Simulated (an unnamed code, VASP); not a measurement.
# Te2Mo: VASP beside the unnamed code, part 2 of 2

Wanted: the spread between two codes on one cell, functional and k mesh. The cell is taken from a series of runs on this material, whose earlier steps may have relaxed, scaled, displaced or heated it; both programs get it as it stands.

VASP 6.6.1 and the unnamed code.

So far: Set-up; VASP: zone-centre phonons, PBEsol.

## Step 3: unnamed code: zone-centre phonons, PBEsol

Level of this step: the unnamed code beside VASP: Kohn-Sham DFT, plane waves, PBEsol (unnamed code).

The unnamed code runs on its PAW soft_1 files.

The same cell, functional, mesh and smearing now go to the unnamed code, which takes its cutoff from its data sets.

File input.yaml:

```yaml
crystal:
  lattice:
    - [3.4296028271, 0.0, 0.0]
    - [-1.7148014135, 3.0295256366, 0.0]
    - [0.0, 0.0, 30.424]
  atoms:
    - { symbol: Mo, position: [0.0, 0.0, 0.328687878] }
    - { symbol: Te, position: [0.3313188092, 0.6626376185, 0.3894587094] }
    - { symbol: Te, position: [0.6686811908, 0.3373623815, 0.2679170466] }
  periodic: [true, true, false]
kpoints:
  mp_grid: { grid: [15, 15, 1] }
hamiltonian:
  xc: pbesol
  pseudopotentials: { kind: paw, paw: { folder: soft_1 }, xc_functional: pbe }
scf:
  occupations: { method: methfessel_paxton, width: 0.2 }
output:
  eigenvalues: true
phonons:
  method: dfpt
```

Launch:

```console
$ dft run input.yaml --threads 4 --pin off --max-ram 16384MiB --backend cpu --events-out ev --progress --plain --runs-dir out
```

Numbers of over 12 decimals in the logs are rounded to 6 here.

Output:

```text
Warning: crystal.symmetry: narrowed to the stabiliser of the run's FFT grids — unitary ops 4 → 2. A phonons.method: dfpt run fills in the rows of the dynamical matrix that it does not solve by its symmetry operations, which is exact only for operations that map its FFT grids onto themselves: filled in by any other, the frequencies could depend on the order in which like atoms are typed, or, by more than the grids' own error, on where the crystal sits among the grids' points. Excluded: 2 operations. The run can therefore solve more perturbations, solve them on more k-points, or both, and cost more. [rest of the remark cut]
Engine: dft, aarch64-unknown-linux-gnu
Pseudopotentials: kind: paw
Pseudopotential: Mo, paw, valence charge 14, recommended cutoff 420 eV (normal), soft_1/Mo.paw
Pseudopotential: Te, paw, valence charge 16, recommended cutoff 420 eV (normal), soft_1/Te.paw
Functional definition: PBEsol
  exchange = pbesol_x
  correlation = pbesol_c
Crystal: 3 atoms, lattice volume = 316.107 Å³
Basis set: ecut = 420 eV, 6131 PW (Γ), exchange–correlation on 48×48×432 points (8 copies of the dense FFT grid, shifted against one another)
Bands: 28, of which v1, the nominal top of the filled ones, is band 23 counted from 1 (22 counted from 0)
Symmetry: 4 space group operations
k-points: 64 of 225 (irreducible under 2 space group operations, time reversal used)
Non-local potential: Mo, projectors of the file, l = 0: 3, l = 1: 2, l = 2: 2, l = 3: 1
Non-local potential: Te, projectors of the file, l = 0: 2, l = 1: 2, l = 2: 2, l = 3: 1
PAW form: soft (Blöchl's): semilocal exchange-correlation on the pseudo side does not see the compensation charge
PAW frozen core: Mo, regenerated for the run's functional, and the local potential with it (the file was generated under x = pbe(κ = 0.804, μ = 0.219515), c = pbe(β = 0.066725))
PAW frozen core: Te, regenerated for the run's functional, and the local potential with it (the file was generated under x = pbe(κ = 0.804, μ = 0.219515), c = pbe(β = 0.066725))
PAW one-centre angular grid: Mo, 590 points (default); XC on 64 Gauss nodes
PAW one-centre angular grid: Te, 590 points (default); XC on 64 Gauss nodes
Initial density: superposition of atomic densities (neutral atoms: chi_scale 0, normalization atom)
Initial wavefunctions: pseudopotential atomic-orbital guess
Functional: x = pbesol(κ = 0.804, μ = 0.123457), c = pbesol(β = 0.046)
SCF iter   1: F=—  HF=-18701.697549 eV  |F-HF|=—  |Δ(HF+E_count)|=         —  Δρ=2.39e-2  dr2=2.47e0  ethr=3.10e-3  ⟨swp⟩=15.8  Hψ=13819  notcnv=0
preconditioner: auto → LDOS  [metal: Δε(μ)=0.027 eV  Ē_g=7.693 eV  σ=0.200 eV  W_gap=0.12  n_scr=18 (ndim 8)  ℏωp=8.9 eV  f_vac=0.736  D(μ)=1.03/eV (n_scr^D=6)  β→1.0]
SCF iter   2: F=—  HF=-18701.465678 eV  |F-HF|=—  |Δ(HF+E_count)|=   2.32e-1  S|Δr|=    0.00e0  Δρ=2.09e-2  dr2=1.93e0  ethr=3.10e-3  ⟨swp⟩=4.2  Hψ=5043  notcnv=0
SCF iter   3: F=—  HF=-18700.982774 eV  |F-HF|=—  |Δ(HF+E_count)|=   4.83e-1  S|Δr|=    0.00e0  Δρ=3.67e-3  dr2=7.27e-2  ethr=3.10e-3  ⟨swp⟩=3.8  Hψ=4711  notcnv=0  defer=1
SCF iter   4: F=—  HF=-18700.969262 eV  |F-HF|=—  |Δ(HF+E_count)|=   1.35e-2  S|Δr|=    0.00e0  Δρ=6.93e-4  dr2=3.15e-3  ethr=1.58e-4  ⟨swp⟩=2.6  Hψ=3207  notcnv=0  defer=2
SCF iter   5: F=—  HF=-18700.968542 eV  |F-HF|=—  |Δ(HF+E_count)|=   7.20e-4  S|Δr|=    0.00e0  Δρ=2.22e-4  dr2=3.52e-4  ethr=6.84e-6  ⟨swp⟩=4.0  Hψ=4625  notcnv=0  defer=2
SCF iter   6: F=—  HF=-18700.968548 eV  |F-HF|=—  |Δ(HF+E_count)|=   5.64e-6  S|Δr|=    0.00e0  Δρ=5.32e-5  dr2=5.44e-6  ethr=7.64e-7  ⟨swp⟩=3.3  Hψ=3694  notcnv=0  defer=2
SCF iter   7: F=—  HF=-18700.968557 eV  |F-HF|=—  |Δ(HF+E_count)|=   9.15e-6  S|Δr|=    0.00e0  Δρ=1.05e-5  dr2=3.41e-7  ethr=1.18e-8  ⟨swp⟩=3.9  Hψ=4254  notcnv=0  defer=2
SCF iter   8: F=—  HF=-18700.968648 eV  |F-HF|=—  |Δ(HF+E_count)|=   9.11e-5  S|Δr|=    0.00e0  Δρ=1.66e-6  dr2=7.66e-9  ethr=7.40e-10  ⟨swp⟩=3.8  Hψ=4153  notcnv=0  defer=3
SCF iter   9: F=—  HF=-18700.968648 eV  |F-HF|=—  |Δ(HF+E_count)|=   2.84e-8  S|Δr|=    0.00e0  Δρ=3.70e-7  dr2=1.27e-9  ethr=1.67e-11  ⟨swp⟩=3.6  Hψ=4177  notcnv=0  defer=3
SCF iter  10: F=—  HF=-18700.968648 eV  |F-HF|=—  |Δ(HF+E_count)|=  9.46e-10  S|Δr|=    0.00e0  Δρ=1.13e-7  dr2=5.14e-11  ethr=2.76e-12  ⟨swp⟩=3.6  Hψ=3859  notcnv=0  defer=3
SCF iter  11: F=-18700.968648 eV  HF=-18700.968648 eV  |F-HF|=1.49e-10  |Δ(HF+E_count)|=   4.10e-9  S|Δr|=    0.00e0  Δρ=2.53e-8  dr2=1.94e-12  ethr=1.00e-12  ⟨swp⟩=17.1  Hψ=14874  notcnv=0
SCF 1 converged in 11 iterations: F = -18700.968648 eV  dr2 = 1.94e-12
  greatest PAW one-centre occupation: 0.998 electrons in one spin orbital (limit 2), on the Mo atom at site 0 (counted from 0), in its partial waves of l = 0
DFPT response loops at Γ: preconditioner auto → none (partly filled bands, converged f_vac=0.741); β = 0.50; Broyden in place of MSR1
SCF converged after 11 iterations
Stability not checked: this state was not tested for a lower state beside it, because cold or Methfessel-Paxton smearing, or corrected tetrahedra, fill the levels in a way that the test cannot read (fill_not_monotonic; see scf.lower_state_search)
Free energy (F): -18700.968648 eV
Harris-Foulkes:  -18700.968648 eV  (|F-HF|=1.49e-10)
Internal energy: -18700.971935 eV  (E = F + TS)
E sigma→0 (E₀):  -18700.969470 eV
Entropy (-TS):   0.003286 eV (1.095 meV/atom)
Fermi energy:    -4.250227 eV
Step filling:    the computed levels leave a gap of 0.0081 eV = 0.0 smearing widths at the electron count; against every level under it full and every level over it empty, smearing changes F+E_penalty+E_count by +1.432 meV and its σ→0 estimate by +0.610 meV
--- Per-component energies (eV) ---
  E_band       = -1363.583996
  E_kinetic    = 768.589946
  E_local      = -109565.926089  (includes V_loc(G=0)·N_el)
  E_nonlocal   = 289.039875
  E_hartree    = 54261.562856
  E_xc         = -418.228324
  E_vxc        = -423.003887  (∫ρ·V_xc dr)
  E_paw        = -12342.943231  (= ΣΔE_a)
  E_vpaw       = -955.409576  (= ΣTr[D̂ρ^β])
  E_aug_tail   = 0.000220  (compensation charges beyond the density's cutoff)
  E_ewald      = 48305.973889
  E_core_change = 0.958922  (= ΣΔE_core)
  E_smearing   = 0.003286  (= −TS)
  E_closure    = -0.000000  (closes the sum)
  Σ components = -18700.968648   (vs F -18700.968648, Δ=0.00e0)
--- Band table (eV; the first three rows and the last of 64) ---
  k-point 0: bands = [... 19 lower, -6.6630, -5.6560, -5.1107, -4.9610, -2.8167, -2.6077, -0.6699, -0.5843, ... 1 higher]
  k-point 1: bands = [... 19 lower, -6.5884, -5.6647, -5.2369, -5.0391, -3.0942, -2.5862, -1.0774 (-1.0774°), -0.5817, ... 1 higher]
  k-point 2: bands = [... 19 lower, -6.4630, -5.8687, -5.4859, -5.2061, -3.5431, -2.5863, -1.9121, -0.8160, ... 1 higher]
  k-point 63: bands = [... 19 lower, -7.7763, -7.5232, -6.7590, -4.5268, -4.1672, -3.1032, -2.8574, -1.1230, ... 1 higher]
  ° read free of the cell's end (the report's vacuum.weakly_bound_levels)
--- Phonons (Γ-DFPT): 9 representative perturbations + reference, on 64 of 225 k-points (Σ response iterations 36) ---
  ASR residual: 1.147e-4 → 0.000e0 eV/Å²; symmetrization residual: 4.781e-5 eV/Å²
  The last average, over the group as it would stand without the narrowing to the FFT grids, took up to 1.063e-5 eV/Å² of the zone centre's force constants
  ASR residual per site (eV/Å²): 1.15e-4 7.06e-5 6.24e-5
  Γ frequencies (cm⁻¹): 0.00 0.00 0.00 112.01 112.96 161.52 175.02 179.87 250.24
  non-analytic LO–TO correction: not included (Born effective charges unavailable; polar crystals: no LO–TO splitting at Γ)
```

The job ended after 2.5 min (4 threads of Arm Neoverse V1, shared host; peak memory 2 GiB).

## Step 4: Comparison

Known differences besides the potentials themselves: the unnamed code cuts the interaction across the vacuum, VASP repeats the sheet with a dipole correction (LDIPOL); the data sets hold 46 valence electrons in the unnamed code (on its PAW soft_1 files) and 26 in VASP; the cutoff is 420 eV in the unnamed code and 500 eV in VASP; the unnamed code makes its cores anew for this functional, VASP keeps those of its PBE data sets. Total energies have different zeros and are not compared.

Compared:

```csv
quantity,unnamed code,VASP,difference
frequency 1 of the sorted lists (cm⁻¹),0.0,-119.9,+119.9
```

That frequency is where the two lists differ most. Here are all the zone-centre modes by rising frequency (cm⁻¹; imaginary ones negative). Three are rigid translations and should lie at zero:

```csv
program,modes
unnamed code,"0.0, 0.0, 0.0, 112.0, 113.0, 161.5, 175.0, 179.9, 250.2"
VASP,"-119.9, -0.1, 0.0, 112.1, 113.1, 162.0, 175.1, 180.1, 359.6"
```

Not compared: the zone-centre modes one by one (VASP has an acoustic mode far from zero). Where the cell holds vacuum, a pressure given here is an average over it and none of the material.

## Step 5: Summary of results

```yaml
difference_in_frequency_1_of_the_sorted_lists_zone_centre_phonons_pbesol: 120 cm⁻¹
```

The difference in frequency 1 of the sorted lists is 120 cm⁻¹ (zone-centre phonons, PBEsol). The data sets hold unlike numbers of valence electrons (46 in the unnamed code and 26 in VASP), so part of the differences may come from the potentials. What causes the difference of the zone-centre phonons, PBEsol pair stays open here. How closely two codes agree says nothing of how well the functional describes the real material.

## Correction: the dipole correction in a response run

The run discussed here is from an earlier part, so its input isn't shown above.

The input of VASP's phonon run of Te2Mo at PBEsol combines linear response (IBRION = 8) with the dipole correction (LDIPOL). VASP doesn't warn of that, but in this version the combination can spoil the modes that move atoms along the normal. The modes show it: a free slab can be moved in any direction at no cost, so three of them must be zero, yet only two lie within 10 cm⁻¹ of zero.

The rerun leaves the dipole correction out. Changes to INCAR:

```diff
-LDIPOL = .TRUE.
-IDIPOL = 3
-DIPOL = 0.5 0.5 0.329
-LVHAR = .TRUE.
-KPAR = 2
+KPAR = 8
```

KPAR shares the k points among the ranks. Before and after:

| run | LDIPOL |
| --- | --- |
| first run | on |
| rerun | off |
| finite displacements | on |

The modes in cm⁻¹, with imaginary ones negative and each column sorted, so that a row need not be the same vibration throughout:

| no. | first run | rerun | finite displacements | unnamed code, unchanged |
| --- | --- | --- | --- | --- |
| 1 | -119.9 | -0.1 | -0.1 | 0.0 |
| 2 | -0.1 | -0.1 | 0.0 | 0.0 |
| 3 | 0.0 | 0.0 | 0.0 | 0.0 |
| 4 | 112.1 | 112.1 | 112.0 | 112.0 |
| 5 | 113.1 | 113.1 | 113.0 | 113.0 |
| 6 | 162.0 | 162.0 | 161.9 | 161.5 |
| 7 | 175.1 | 175.1 | 175.1 | 175.0 |
| 8 | 180.1 | 180.0 | 180.0 | 179.9 |
| 9 | 359.6 | 252.2 | 251.2 | 250.2 |

Finite displacements (IBRION = 6) are an independent check, and do work with the dipole correction. Row by row, the rerun and that check differ by at most 1.1 cm⁻¹. Differences are taken before rounding. The first run was on 2 MPI ranks of Intel Xeon 6975P-C (Granite Rapids), shared host. The new runs used another build of VASP 6.6.1, on 8 MPI ranks of AMD EPYC (Zen 3) in a virtual machine, shared host.

Row by row, the first run and the rerun differ most at no. 1 (-119.9 against -0.1 cm⁻¹) and no. 9 (359.6 against 252.2 cm⁻¹). Row by row, the rerun and the unnamed code differ by at most 2.0 cm⁻¹. These values supersede the first ones. Other numbers and conclusions above still rest on the first settings, and may be off too.

[Lines on the potential files, build, host, timing and source positions are cut from VASP's logs without a mark.]

[Logs are printed without paths, hosts, clocks, repeated set-up lines and the standing remarks that a program may print on its own settings, such as how far it seeks lower states.]

[Hosts, paths, dates, database ids (printed as entryN), source tags and the programs' standing remarks are cut or masked in the printed files.]

[VASP runs that did not converge can be left out without a line of their own.]
